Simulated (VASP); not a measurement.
Runs of VASP 6.6.1 on LiTlF4. It takes space group P4/mmm (No. 123, tetragonal). Conventional cell: a = 3.538 Å, b = 3.538 Å, c = 5.993 Å, α = 90.00°, β = 90.00°, γ = 90.00°. Around Li (site symmetry 4/mmm) lie 10 F at 2.37 to 2.58 Å. Tl (site symmetry 4/mmm) is surrounded by 10 F at 2.37 to 2.58 Å. F (site symmetry 4mm) is surrounded by 1 F at 1.26 Å. F (site symmetry 4mm) has 1 F at 1.26 Å as nearest neighbours. The cell comes from a database or a generator and needn't be the stable form of this composition.

| task | level | potentials or basis | cell | cutoff (eV) | smearing | potential folders | other keys | pressure (GPa) | largest force (eV/Å) |
| --- | --- | --- | --- | --- | --- | --- | --- | --- | --- |
| band structure | LDA | VASP PAW LDA potentials, recommended | as given | 520 | fermi-dirac 0.02 eV | Li Li_sv, Tl Tl_d, F F | several, not listed | (a) | 26.87 |
| relaxation of the atoms | PBEsol | VASP PAW PBE potentials, recommended | relaxed | 520 | gaussian 0.05 eV | Li Li_sv, Tl Tl_d, F F | - | 1.2 | - |
| relaxation of cell and atoms | PBE | VASP PAW PBE potentials, recommended | relaxed | 600 | gaussian 0.05 eV | Li Li_sv, Tl Tl_d, F F | - | 0.0 | 0.01 |
| electrostatic potential | revTPSS | VASP PAW PBE potentials, soft | as given | 400 | gaussian 0.01 eV | Li Li_sv, Tl Tl_d, F F_s | - | 76.4 | 34.71 |
| single point | PBE | VASP PAW PBE potentials, recommended | as given | 520 | fermi-dirac 0.05 eV | Li Li_sv, Tl Tl_d, F F | - | 68.2 | (b) |

Alike in all rows: no spin polarisation; k mesh 8 × 8 × 5.

Task: Fill in the values left out.

Result: (a) 59.4; (b) 28.42.

Caveats: the standard files for N, O and F lose accuracy on very short bonds; so large a pressure means that the cell lies far from this level's equilibrium, or that cutoff or potentials fall short (some runs); the PAW data sets were made with another functional, which shifts forces and pressure a little (some runs); the cell as given lies far from equilibrium (some runs).

Cost: 5 timed runs behind this (inputs of 6 atoms) took 70 s to 18 min of wall time each (median 4.7 min), on one MPI rank of Intel Xeon 6975P-C (Granite Rapids). Among them: PBE single point, 70 s; LDA band structure, 4 min; PBEsol relaxation, 14 min; PBE cell relaxation, 18 min. Launch command of the longest: `mpirun -np 1 vasp_std > vasp.out`. The times give a sense of scale, and aren't a controlled comparison. The hosts were shared with other jobs, which can slow a run.

Follow-up:

A setting needs another look in one of the VASP runs behind these results (LiTlF4, revTPSS, 8×8×5 mesh, Li_sv Tl_d F_s). ENCUT = 400 eV lies below the default cutoff (ENMAX) of the Li_sv potential. An incomplete basis shows most in the stress, where it acts as a false pressure (Pulay stress), and so also in a relaxed cell. The usual choice for stresses is about 1.3 times the largest ENMAX.

The run was repeated with this line in the INCAR, all else as before:

```
ENCUT = 650
```

|  | first run | second run |
| --- | --- | --- |
| pressure (GPa) | 76.40 | 75.12 |
| largest force on an atom (eV/Å) | 34.712 | 34.598 |

With the change the pressure falls by 1.28 GPa and the largest force falls by 0.114 eV/Å. As far as this setting goes, the second run's values are the better ones. The other settings and the input cell are as before, and weren't tested.

Both runs used VASP 6.6.1, the later one in a build with local bug fixes that don't change this comparison. The second took 21 min on one core of an Intel Xeon Platinum 8375C, on a shared host.
